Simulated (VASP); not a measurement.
# GaAs: G0W0 on PBE, by tags set

GaAs, F-43m (no. 216), 2 atoms in the cell. PBE, GW; PAW potentials As_GW, Ga_d_GW (PBE set).

| Tags set | Quasiparticle gap on the mesh (eV) | Gap of the starting point on the mesh (eV) | Quasiparticle gap at the zone centre (eV) | Starting gap at the zone centre (eV) | Correction of the gap between the band edges on the mesh (eV) | Time (s) |
|---|---|---|---|---|---|---|
| defaults | 1.43 | 0.49 | 1.43 | 0.49 | 0.95 | 27 |
| LMAXFOCKAE=-1 | 1.39 | 0.49 | 1.39 | 0.49 | 0.90 | 26 |
| LMAXFOCKAE=0 | 1.42 | 0.49 | 1.42 | 0.49 | 0.93 | 23 |
| LMAXFOCKAE=2 | 1.43 | 0.49 | 1.43 | 0.49 | 0.95 | 24 |
| NMAXFOCKAE=2 | 1.45 | 0.49 | 1.45 | 0.49 | 0.97 | 30 |
| LMAXFOCK=2 | 1.45 | 0.49 | 1.45 | 0.49 | 0.97 | 28 |
| LASPH=False | 1.43 | 0.48 | 1.43 | 0.48 | 0.95 | 25 |

Limits: rows 1, 2, 3, 4, 5, 6: band edges that lie off the 3 × 3 × 3 mesh are missed; the dielectric constant, 185, is that of this mesh and far above the crystal's own; row 7: band edges that lie off the 3 × 3 × 3 mesh are missed; the dielectric constant, 187, is that of this mesh and far above the crystal's own.

## Input of the first row

INCAR.step1:
```
PREC = Accurate
ENCUT = 500
ISMEAR = 0
SIGMA = 0.05
LASPH = T
LREAL = F
GGA = PE
ALGO = Normal
EDIFF = 1E-8
NELM = 150
LWAVE = T
LCHARG = F
KPAR = 4
```

INCAR.step2, as INCAR.step1 but for:
```
- ALGO = Normal
- NELM = 150
+ ALGO = Exact
+ NELM = 1
+ ISTART = 1
+ NBANDS = 216
+ LOPTICS = T
```

INCAR.step3:
```
PREC = Accurate
ENCUT = 500
ISMEAR = 0
SIGMA = 0.05
LASPH = T
LREAL = F
GGA = PE
ALGO = EVGW0
NBANDS = 216
NBANDSGW = 13
ENCUTGW = 160
NOMEGA = 48
PRECFOCK = Fast
ISTART = 1
LWAVE = F
LCHARG = F
NELMGW = 1
KPAR = 4
```

KPOINTS:
```
k-points
0
Gamma
  3 3 3
```

POSCAR:
```
GaAs
1.0
    0.0000000000      2.8268500000      2.8268500000
    2.8268500000      0.0000000000      2.8268500000
    2.8268500000      2.8268500000      0.0000000000
As Ga
1 1
Direct
    0.7500000000      0.7500000000      0.7500000000
    0.0000000000      0.0000000000      0.0000000000
```

Commands (each step's output is kept before the next begins):
```
cat potpaw_PBE.64/As_GW/POTCAR potpaw_PBE.64/Ga_d_GW/POTCAR > POTCAR
cp INCAR.step1 INCAR
mpirun -np 4 vasp_std > vasp.out
cp INCAR.step2 INCAR
mpirun -np 4 vasp_std > vasp.out
cp INCAR.step3 INCAR
mpirun -np 4 vasp_std > vasp.out
```

Changes of the last row against the first:
```
(all steps)
- LASPH = True
+ LASPH = False
```

VASP 6.6.1 took 27 s on 4 cores (Intel Xeon Platinum 8259CL @ 2.50GHz (Skylake/Cascade Lake)), a shared host.

Follow-up:

There is a warning in the output of the VASP runs behind these results:

```
Automatic setting of frequency mesh for GW failed. Frequency mesh
properly not suitable for determining QP energies. Consider
increasing number of kpoints.
```

The frequency grid is too coarse. The warning speaks of k-points, but it appears when OMEGAMAX/NOMEGA is more than about half the Kohn–Sham gap, and a denser frequency grid ends it on the same k mesh.

Each run in the table below was done again with the change shown and all else as before, and then once more to test whether that is enough. The warning no longer appears.

| run | change | quantity | first run | second run | third run |
| --- | --- | --- | --- | --- | --- |
| GaAs, PBE, 3×3×3 mesh, LASPH .TRUE., LMAXFOCK 2 | NOMEGA 48 → 144, OMEGAMAX default → 30, then NOMEGA 240 | quasiparticle gap (eV) | 1.45 | 1.41 | 1.40 |
| GaAs, PBE, 3×3×3 mesh, LASPH .TRUE., LMAXFOCKAE -1 | NOMEGA 48 → 144, OMEGAMAX default → 30, then NOMEGA 240 | quasiparticle gap (eV) | 1.39 | 1.35 | 1.34 |
| GaAs, PBE, 3×3×3 mesh, LASPH .TRUE., LMAXFOCKAE 2 | NOMEGA 48 → 144, OMEGAMAX default → 30, then NOMEGA 240 | quasiparticle gap (eV) | 1.43 | 1.40 | 1.39 |
| GaAs, PBE, 3×3×3 mesh, LASPH .FALSE. | NOMEGA 48 → 144, OMEGAMAX default → 30, then NOMEGA 240 | quasiparticle gap (eV) | 1.43 | 1.39 | 1.38 |
| GaAs, PBE, 3×3×3 mesh, LASPH .TRUE., NMAXFOCKAE 2 | NOMEGA 48 → 144, OMEGAMAX default → 30, then NOMEGA 240 | quasiparticle gap (eV) | 1.45 | 1.42 | 1.41 |
| GaAs, PBE, 3×3×3 mesh, LASPH .TRUE., LMAXFOCKAE 0 | NOMEGA 48 → 144, OMEGAMAX default → 30, then NOMEGA 240 | quasiparticle gap (eV) | 1.42 | 1.38 | 1.37 |

The first change moves the values by up to 0.04 eV, and the next by up to 0.01 eV, which is a guide to the uncertainty that this setting still leaves. The k mesh, the bands and the response cutoff are unchanged, so this says nothing about their convergence.

All runs used VASP 6.6.1, the later ones in a build with local bug fixes that don't change this comparison. The second runs took 46 s to 82 s each on one core of an Intel Xeon, on a shared host.
